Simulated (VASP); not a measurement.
**3 units of 2H-MoS2 on Mg(0001): relaxation and electronic structure**

Aim: model 3 units of 2H-MoS2 on Mg(0001) by a slab and find how far its highest filled level lies below the vacuum.

Method: PBE with D3(BJ), no spin polarisation; plane waves and PAW (Mg, S, Mo), in VASP 6.6.1.

**1. Set-up**

The cell holds 13 atoms: 4 Mg, 6 S and 3 Mo. Cell: a = 3.180 Å, b = 3.180 Å, c = 44.766 Å, α = 90.0°, β = 90.0°, γ = 120.0°. Vacuum lies along c.

As a file:

```
Mg S Mo
1.0
     3.18000    0.00000    0.00000
    -1.59000    2.75396    0.00000
     0.00000    0.00000   44.76631
Mg S Mo
4 6 3
Direct
  0.33333 0.66667 0.20104
  0.00000 0.00000 0.25971
  0.33333 0.66667 0.31837
  0.00000 0.00000 0.37704
  0.00000 0.00000 0.44628
  0.00000 0.00000 0.51917
  0.66667 0.33333 0.58618
  0.66667 0.33333 0.65906
  0.00000 0.00000 0.72608
  0.00000 0.00000 0.79896
  0.66667 0.33333 0.48273
  0.00000 0.00000 0.62262
  0.66667 0.33333 0.76252
```

**2. Surface relaxation**

All atoms relax at the fixed cell.

Contents of INCAR:

```
SYSTEM = Mg4Mo3S6
PREC = Normal
ENCUT = 300
EDIFF = 1E-05
NELM = 120
ISMEAR = -1
SIGMA = 0.1
LREAL = Auto
ALGO = Fast
GGA = PE
IVDW = 12
NBANDS = 44
LASPH = .TRUE.
LORBIT = 11
LWAVE = .FALSE.
LCHARG = .FALSE.
KPAR = 4
IBRION = 2
NSW = 40
ISIF = 2
EDIFFG = -0.03
POTIM = 0.4
MAXMIX = 40
IDIPOL = 3
LDIPOL = .TRUE.
DIPOL = 0.5 0.5 0.52
```

Contents of POSCAR:

```
Mg4Mo3S6
1.0
    3.1800000000      0.0000000000      0.0000000000
   -1.5900000000      2.7539607840      0.0000000000
    0.0000000000      0.0000000000     44.7663132951
Mg S Mo
4 6 3
Direct
    0.3333333300      0.6666666700      0.2010440293
    0.0000000000      0.0000000000      0.2597080819
    0.3333333300      0.6666666700      0.3183721346
    0.0000000000      0.0000000000      0.3770361872
    0.0000000000      0.0000000000      0.4462846862
    0.0000000000      0.0000000000      0.5191653301
    0.6666666700      0.3333333300      0.5861800065
    0.6666666700      0.3333333300      0.6590606504
    0.0000000000      0.0000000000      0.7260753268
    0.0000000000      0.0000000000      0.7989559707
    0.6666666700      0.3333333300      0.4827250081
    0.0000000000      0.0000000000      0.6226203285
    0.6666666700      0.3333333300      0.7625156488
```

Contents of KPOINTS:

```
Automatic mesh
0
Gamma
12 12 1
0 0 0
```

The projector-augmented-wave data sets are Mg, S and Mo (PBE family, release 64).

The run is started by

```console
$ mpirun -np 4 vasp_std
```

Log:

```text
[banner, memory and clock lines left out]
running    4 mpi-ranks, on    1 nodes
[...]
LDA part: xc-table for (Slater+PW92), standard interpolation
 POSCAR, INCAR and KPOINTS ok, starting setup
[...]
entering main loop
       N       E                     dE             d eps       ncg     rms          rms(c)
DAV:   1     0.272903689938E+03    0.27290E+03   -0.17350E+04  1704   0.730E+02
DAV:   2    -0.403775594909E+02   -0.31328E+03   -0.29429E+03  2316   0.179E+02
DAV:   3    -0.742982272201E+02   -0.33921E+02   -0.33226E+02  2048   0.630E+01
DAV:   4    -0.756309555941E+02   -0.13327E+01   -0.13214E+01  2416   0.133E+01
[...]
RMM:  27    -0.706492186983E+02    0.84768E-04   -0.10327E-04  1694   0.282E-02    0.715E-02
RMM:  28    -0.706492276545E+02   -0.89563E-05   -0.50193E-04  2179   0.556E-02    0.841E-02
RMM:  29    -0.706492347871E+02   -0.71326E-05   -0.61492E-05  1502   0.227E-02
   1 F= -.75176897E+02 E0= -.75133171E+02  d E =-.751769E+02
[... from here on, the cycles between the ionic steps are left out ...]
   2 F= -.75399051E+02 E0= -.75356244E+02  d E =-.222154E+00
   4 F= -.75427374E+02 E0= -.75384711E+02  d E =-.250477E+00
   7 F= -.75435038E+02 E0= -.75391889E+02  d E =-.375084E-02
  10 F= -.75456368E+02 E0= -.75412729E+02  d E =-.250803E-01
  13 F= -.75471777E+02 E0= -.75427502E+02  d E =-.154097E-01
  16 F= -.75475604E+02 E0= -.75431081E+02  d E =-.275338E-02
  19 F= -.75485215E+02 E0= -.75440395E+02  d E =-.696766E-02
  22 F= -.75489971E+02 E0= -.75444624E+02  d E =-.281846E-02
  25 F= -.75498943E+02 E0= -.75452420E+02  d E =-.117902E-01
  28 F= -.75503796E+02 E0= -.75457071E+02  d E =-.242092E-02
  31 F= -.75511955E+02 E0= -.75464522E+02  d E =-.105799E-01
  34 F= -.75522411E+02 E0= -.75474418E+02  d E =-.104553E-01
  37 F= -.75525096E+02 E0= -.75476787E+02  d E =-.264564E-02
  39 F= -.75530826E+02 E0= -.75481944E+02  d E =-.572959E-02
  40 F= -.75536706E+02 E0= -.75486935E+02  d E =-.116097E-01
[...]
opt :  16.0126  next Energy=   -75.537979 (dE=-0.129E-01)
```

Wall time 5.2 min (4 MPI ranks of Intel Xeon 6975P-C (Granite Rapids), shared host); peak memory 1.1 GiB.

Lines that name or quote the potential files are left out of all logs, and their timing lines are given in words.

OUTCAR, selected parts (step 2):

```text
 Edisp (eV)   -4.58949

 dipolmoment           0.000000      0.000000      0.047143 electrons x Angstroem

 k-point     1 :       0.0000    0.0000    0.0000
  band No.  band energies     occupation
    ...
     28      -0.4536      2.00000
     29       0.0839      2.00000
     30       0.5636      1.99999
     31       1.0072      1.99884
     32       1.5320      1.80081
     33       2.8838      0.00002
     34       2.8838      0.00002
     35       3.2484      0.00000
     36       3.2484      0.00000
     37       3.3017      0.00000
    ...

 Edisp (eV)   -4.59563

  Total      -5.02814    -5.02814    -3.77478     0.00000    -0.00000     0.00000
  in kB     -20.54859   -20.54859   -15.42647     0.00000    -0.00000     0.00000
  external pressure =      -18.84 kB  Pullay stress =        0.00 kB

 POSITION                                       TOTAL-FORCE (eV/Angst)
 -----------------------------------------------------------------------------------
     -0.00000      1.83597      9.23766        -0.000000     -0.000000      0.137236
     -0.00000      0.00000     11.95127        -0.000000     -0.000000     -0.032285
     -0.00000      1.83597     14.57559        -0.000000     -0.000000     -0.014891
     -1.59000      2.75396     17.18325         0.000000     -0.000000     -0.033742
      3.18000      0.00000     19.80923        -0.000000     -0.000000      0.101130
      1.59000      2.75396     22.96330         0.000000     -0.000000     -0.103936
      1.59000      0.91799     26.25763         0.000000     -0.000000      0.048663
      1.59000      0.91799     29.39015        -0.000000      0.000000     -0.147411
      1.59000      2.75396     32.44253        -0.000000      0.000000      0.116562
      0.00000      0.00000     35.57038        -0.000000     -0.000000     -0.033979
      1.59000      0.91799     21.39565         0.000000     -0.000000      0.068751
     -1.59000      2.75396     27.82216        -0.000000     -0.000000      0.046775
      1.59000      0.91799     34.01001        -0.000000     -0.000000     -0.152873
 -----------------------------------------------------------------------------------
    total drift:                               -0.000042      0.000047      0.005959

  FREE ENERGIE OF THE ION-ELECTRON SYSTEM (eV)
  ---------------------------------------------------
  free  energy   TOTEN  =       -75.5367059801 eV

  energy  without entropy=      -75.4371638490  energy(sigma->0) =      -75.48693491

 vacuum level on the upper side and lower side of the slab         6.486         5.514

[... 19 further parts left out ...]
[key lines of the parts left out:]
E-fermi :   1.7521
```

CONTCAR:

```
Mg4Mo3S6
   1.00000000000000
     3.1800000000000002    0.0000000000000000    0.0000000000000000
    -1.5900000000000001    2.7539607840000002    0.0000000000000000
     0.0000000000000000    0.0000000000000000   44.7663132950999980
  Mg              S               Mo
     4     6     3
Direct
     0.3333333300000021    0.6666666699999979    0.2063528621851838
     0.0000000000000000    0.0000000000000000    0.2669700656097041
     0.3333333300000021    0.6666666699999979    0.3255929115432352
     0.0000000000000000    1.0000000000000000    0.3838432613706240
     1.0000000000000000    0.0000000000000000    0.4425029789425559
     1.0000000000000000    1.0000000000000000    0.5129592904998558
     0.6666666699999979    0.3333333300000021    0.5865488869762606
     0.6666666699999979    0.3333333300000021    0.6565237174833964
     1.0000000000000000    1.0000000000000000    0.7247085308949340
     0.0000000000000000    0.0000000000000000    0.7945790637634189
     0.6666666699999979    0.3333333300000021    0.4779407620283500
     0.0000000000000000    1.0000000000000000    0.6214976818046022
     0.6666666699999979    0.3333333300000021    0.7597233759978741
```

Relaxation path (22 of 40):

```
step  energy less that of the first step (eV)  largest force (eV/Å)
   1                                   0.0000                1.2571
   3                                  -0.2505                0.3668
   5                                  -0.2543                0.2039
   7                                  -0.2581                0.1923
   8                                  -0.2678                0.1925
  10                                  -0.2795                0.2899
  12                                  -0.2874                0.2508
  14                                  -0.2869                0.3309
  16                                  -0.2987                0.2607
  18                                  -0.3036                0.2229
  20                                  -0.3093                0.3354
  21                                  -0.3103                0.2238
  23                                  -0.3193                0.1488
  25                                  -0.3220                0.1869
  27                                  -0.3245                0.1785
  29                                  -0.3323                0.1543
  31                                  -0.3351                0.3168
  33                                  -0.3420                0.2241
  34                                  -0.3455                0.1985
  36                                  -0.3478                0.1863
  38                                  -0.3498                0.1873
  40                                  -0.3598                0.1529
```

The atoms that moved most (Å):

```
atom     dx     dy      dz  length
 Mg2  0.000  0.000   0.325   0.325
 Mg3  0.000  0.000   0.323   0.323
 Mg4  0.000  0.000   0.305   0.305
  S6  0.000  0.000  -0.278   0.278
 Mg1  0.000  0.000   0.238   0.238
Mo11  0.000  0.000  -0.214   0.214
 S10  0.000  0.000  -0.196   0.196
  S5  0.000  0.000  -0.169   0.169
```

Final coordinates:

```cif
data_structure
_symmetry_space_group_name_H-M 'P 1'
_symmetry_Int_Tables_number 1
_cell_length_a 3.1800
_cell_length_b 3.1800
_cell_length_c 44.7663
_cell_angle_alpha 90.000
_cell_angle_beta 90.000
_cell_angle_gamma 120.000
_cell_volume 392.05
loop_
_atom_site_label
_atom_site_type_symbol
_atom_site_fract_x
_atom_site_fract_y
_atom_site_fract_z
_atom_site_occupancy
Mg1 Mg 0.33333 0.66667 0.20635 1
Mg2 Mg 0.00000 0.00000 0.26697 1
Mg3 Mg 0.33333 0.66667 0.32559 1
Mg4 Mg 0.00000 0.00000 0.38384 1
S5 S 0.00000 0.00000 0.44250 1
S6 S 0.00000 0.00000 0.51296 1
S7 S 0.66667 0.33333 0.58655 1
S8 S 0.66667 0.33333 0.65652 1
S9 S 0.00000 0.00000 0.72471 1
S10 S 0.00000 0.00000 0.79458 1
Mo11 Mo 0.66667 0.33333 0.47794 1
Mo12 Mo 0.00000 0.00000 0.62150 1
Mo13 Mo 0.66667 0.33333 0.75972 1
```

The run used up its steps with a largest force of 0.15 eV/Å at its last finished step, so it is continued.

**3. Going on with the relaxation**

The relaxation goes on from where it stopped.

Changes to INCAR since step 2:

```diff
@@ -21,3 +21,3 @@
 EDIFFG = -0.03
-POTIM = 0.4
+POTIM = 0.25
 MAXMIX = 40
```

Contents of POSCAR:

```
Mg4Mo3S6
1.0
    3.1800000000      0.0000000000      0.0000000000
   -1.5900000000      2.7539607840      0.0000000000
    0.0000000000      0.0000000000     44.7663132951
Mg S Mo
4 6 3
Direct
    0.3333333300      0.6666666700      0.2063528622
    0.0000000000      0.0000000000      0.2669700656
    0.3333333300      0.6666666700      0.3255929115
    0.0000000000      0.0000000000      0.3838432614
    0.0000000000      0.0000000000      0.4425029789
    0.0000000000      0.0000000000      0.5129592905
    0.6666666700      0.3333333300      0.5865488870
    0.6666666700      0.3333333300      0.6565237175
    0.0000000000      0.0000000000      0.7247085309
    0.0000000000      0.0000000000      0.7945790638
    0.6666666700      0.3333333300      0.4779407620
    0.0000000000      0.0000000000      0.6214976818
    0.6666666700      0.3333333300      0.7597233760
```

KPOINTS is that of step 2.

The run is started by

```console
$ mpirun -np 4 vasp_std
```

Log:

```text
[... set-up lines as in an earlier step ...]
 entering main loop
       N       E                     dE             d eps       ncg     rms          rms(c)
DAV:   1     0.276779845929E+03    0.27678E+03   -0.17458E+04  1736   0.730E+02
DAV:   2    -0.406558039237E+02   -0.31744E+03   -0.29830E+03  2336   0.181E+02
DAV:   3    -0.743464833561E+02   -0.33691E+02   -0.33008E+02  2032   0.634E+01
DAV:   4    -0.756645231932E+02   -0.13180E+01   -0.13052E+01  2396   0.133E+01
[...]
RMM:  29    -0.709415853199E+02    0.36082E-03   -0.24994E-04  1857   0.372E-02    0.285E-02
RMM:  30    -0.709414752042E+02    0.11012E-03   -0.72778E-05  1569   0.216E-02    0.242E-02
RMM:  31    -0.709414684515E+02    0.67527E-05   -0.13380E-05  1098   0.114E-02
   1 F= -.75537096E+02 E0= -.75486085E+02  d E =-.755371E+02
[... from here on, the cycles between the ionic steps are left out ...]
   2 F= -.75538733E+02 E0= -.75488787E+02  d E =-.163672E-02
   4 F= -.75540401E+02 E0= -.75490539E+02  d E =-.115726E-02
   7 F= -.75546702E+02 E0= -.75497427E+02  d E =-.558917E-02
  10 F= -.75549295E+02 E0= -.75498621E+02  d E =-.207810E-02
  13 F= -.75551342E+02 E0= -.75500258E+02  d E =-.204671E-02
  16 F= -.75553671E+02 E0= -.75502685E+02  d E =-.208429E-02
  19 F= -.75556467E+02 E0= -.75505627E+02  d E =-.136345E-02
  22 F= -.75558999E+02 E0= -.75507832E+02  d E =-.218874E-02
  25 F= -.75562907E+02 E0= -.75511128E+02  d E =-.231829E-02
  28 F= -.75566647E+02 E0= -.75514444E+02  d E =-.605879E-02
  31 F= -.75571536E+02 E0= -.75519237E+02  d E =-.190582E-02
  34 F= -.75574713E+02 E0= -.75521923E+02  d E =-.508290E-02
  37 F= -.75577992E+02 E0= -.75524782E+02  d E =-.992190E-03
  39 F= -.75579056E+02 E0= -.75525910E+02  d E =-.205656E-02
  40 F= -.75580351E+02 E0= -.75527160E+02  d E =-.335101E-02
[...]
```

Wall time 5.4 min (4 MPI ranks); peak memory 1.1 GiB.

From OUTCAR (step 3):

```text
 Edisp (eV)   -4.67675

 dipolmoment           0.000000      0.000000      0.049141 electrons x Angstroem

 k-point     1 :       0.0000    0.0000    0.0000
  band No.  band energies     occupation
    ...
     28      -0.3160      2.00000
     29       0.1289      2.00000
     30       0.6568      1.99997
     31       1.0718      1.99816
     32       1.7428      1.13806
     33       2.8628      0.00004
     34       2.8628      0.00004
     35       3.2507      0.00000
     36       3.2507      0.00000
     37       3.3086      0.00000
    ...

 Edisp (eV)   -4.67567

  Total      -4.03647    -4.03647    -1.35634     0.00000     0.00000    -0.00000
  in kB     -16.49590   -16.49590    -5.54296     0.00000     0.00000    -0.00000
  external pressure =      -12.84 kB  Pullay stress =        0.00 kB

 POSITION                                       TOTAL-FORCE (eV/Angst)
 -----------------------------------------------------------------------------------
     -0.00000      1.83597      9.63554         0.000000      0.000000      0.013508
      0.00000      0.00000     12.22302        -0.000000      0.000000     -0.029950
     -0.00000      1.83597     14.73214         0.000000      0.000000      0.023485
     -0.00000      0.00000     17.24693        -0.000000      0.000000      0.038086
     -0.00000      0.00000     19.84781        -0.000000      0.000000     -0.010195
     -0.00000      0.00000     22.98813         0.000000      0.000000      0.020728
      1.59000      0.91799     26.11970         0.000000     -0.000000     -0.039974
      1.59000      0.91799     29.23446        -0.000000     -0.000000      0.051573
      0.00000      0.00000     32.26663         0.000000     -0.000000     -0.008613
      0.00000      0.00000     35.38094        -0.000000      0.000000      0.061056
      1.59000      0.91799     21.42960        -0.000000      0.000000      0.014207
     -0.00000      0.00000     27.67812         0.000000      0.000000     -0.037462
      1.59000      0.91799     33.82576         0.000000     -0.000000     -0.096449
 -----------------------------------------------------------------------------------
    total drift:                               -0.000044      0.000051     -0.001927

  FREE ENERGIE OF THE ION-ELECTRON SYSTEM (eV)
  ---------------------------------------------------
  free  energy   TOTEN  =       -75.5803509526 eV

  energy  without entropy=      -75.4739697641  energy(sigma->0) =      -75.52716036

 vacuum level on the upper side and lower side of the slab         6.431         5.404

[... 7 parts as in an earlier step ...]

[... 12 further parts left out ...]
[key lines of the parts left out:]
E-fermi :   1.7706
```

Relaxation path (22 of 40):

```
step  energy less that of the first step (eV)  largest force (eV/Å)
   1                                   0.0000                0.1485
   3                                  -0.0021                0.1324
   5                                  -0.0040                0.1154
   7                                  -0.0096                0.0900
   8                                  -0.0101                0.2175
  10                                  -0.0122                0.1245
  12                                  -0.0139                0.1077
  14                                  -0.0145                0.1159
  16                                  -0.0166                0.0873
  18                                  -0.0190                0.1142
  20                                  -0.0197                0.1317
  21                                  -0.0203                0.1285
  23                                  -0.0235                0.2333
  25                                  -0.0258                0.2028
  27                                  -0.0319                0.1891
  29                                  -0.0325                0.3164
  31                                  -0.0344                0.2931
  33                                  -0.0374                0.2183
  34                                  -0.0376                0.2030
  36                                  -0.0399                0.1595
  38                                  -0.0428                0.0772
  40                                  -0.0433                0.0964
```

The atoms that moved most (Å):

```
atom     dx     dy      dz  length
 Mg1  0.000  0.000   0.398   0.398
 Mg2  0.000  0.000   0.272   0.272
 S10  0.000  0.000  -0.189   0.189
Mo13  0.000  0.000  -0.184   0.184
  S9  0.000  0.000  -0.176   0.176
 Mg3  0.000  0.000   0.157   0.157
  S8  0.000  0.000  -0.156   0.156
Mo12  0.000  0.000  -0.144   0.144
```

Final coordinates:

```cif
data_structure
_symmetry_space_group_name_H-M 'P 1'
_symmetry_Int_Tables_number 1
_cell_length_a 3.1800
_cell_length_b 3.1800
_cell_length_c 44.7663
_cell_angle_alpha 90.000
_cell_angle_beta 90.000
_cell_angle_gamma 120.000
_cell_volume 392.05
loop_
_atom_site_label
_atom_site_type_symbol
_atom_site_fract_x
_atom_site_fract_y
_atom_site_fract_z
_atom_site_occupancy
Mg1 Mg 0.33333 0.66667 0.21524 1
Mg2 Mg 0.00000 0.00000 0.27304 1
Mg3 Mg 0.33333 0.66667 0.32909 1
Mg4 Mg 0.00000 0.00000 0.38527 1
S5 S 0.00000 0.00000 0.44336 1
S6 S 0.00000 0.00000 0.51351 1
S7 S 0.66667 0.33333 0.58347 1
S8 S 0.66667 0.33333 0.65305 1
S9 S 0.00000 0.00000 0.72078 1
S10 S 0.00000 0.00000 0.79035 1
Mo11 Mo 0.66667 0.33333 0.47870 1
Mo12 Mo 0.00000 0.00000 0.61828 1
Mo13 Mo 0.66667 0.33333 0.75561 1
```

The run used up its steps with a largest force of 0.10 eV/Å at its last finished step, short of the threshold.

**Going back to the unfinished relaxation**

The relaxation in step 3 stopped after 40 ionic steps without meeting its force threshold of 0.03 eV/Å, because NSW = 40 allowed no more. The sign is a missing line: its log doesn't end with «reached required accuracy». So its last structure isn't yet a minimum, and its CONTCAR becomes the POSCAR of a further run.

The new tries, beside the failed run:

| run | outcome | wall time |
| --- | --- | --- |
| first run | not converged after 40 ionic steps | 5.4 min |
| a restart from CONTCAR | converged after 9 ionic steps | 84 s |

The first run was on 4 MPI ranks of Intel Xeon 6975P-C (Granite Rapids), shared host. The rerun used another build of VASP 6.6.1, on 4 MPI ranks of AMD EPYC (Zen 4) in a virtual machine, shared host. The input that worked differs from the first in these lines:

```diff
-NSW = 40
+NSW = 200
```

Started by `mpirun -np 4 vasp_std`, it ends with:

```text
RMM:   4    -0.709039554666E+02    0.11959E-05   -0.11612E-04  1706   0.395E-02    0.505E-02
RMM:   5    -0.709039443291E+02    0.11137E-04   -0.14497E-05  1050   0.165E-02    0.482E-02
RMM:   6    -0.709039407815E+02    0.35476E-05   -0.16454E-05  1073   0.119E-02
   9 F= -.75581658E+02 E0= -.75528326E+02  d E =-.574884E-03
 curvature:  -6.34 expect dE=-0.468E-03 dE for cont linesearch -0.163E-03
 trial: gam=-0.00558 g(F)=  0.739E-04 g(S)=  0.000E+00 ort = 0.932E-04 (trialstep = 0.197E+01)
 search vector abs. value=  0.729E-04
 reached required accuracy - stopping structural energy minimisation
```

Among its results: energy -75.5283 eV; no gap. The further steps changed the free energy by -1.3 meV for the cell. Wherever the unfinished run's energy is used above, it is off by that much.

[end of part 1 of 4]

[Lines on the potential files, build, host, timing and source positions are cut from VASP's logs without a mark.]

[Logs are printed without paths, hosts, clocks, repeated set-up lines and the standing remarks that a program may print on its own settings, such as how far it seeks lower states.]

[Hosts, paths, dates, database ids (printed as entryN), source tags and the programs' standing remarks are cut or masked in the printed files.]

[In band tables of VASP the shares of atoms and orbitals are scaled to a sum of 1 inside the atoms' spheres.]

[Runs that stopped without an error message from VASP are left out.]
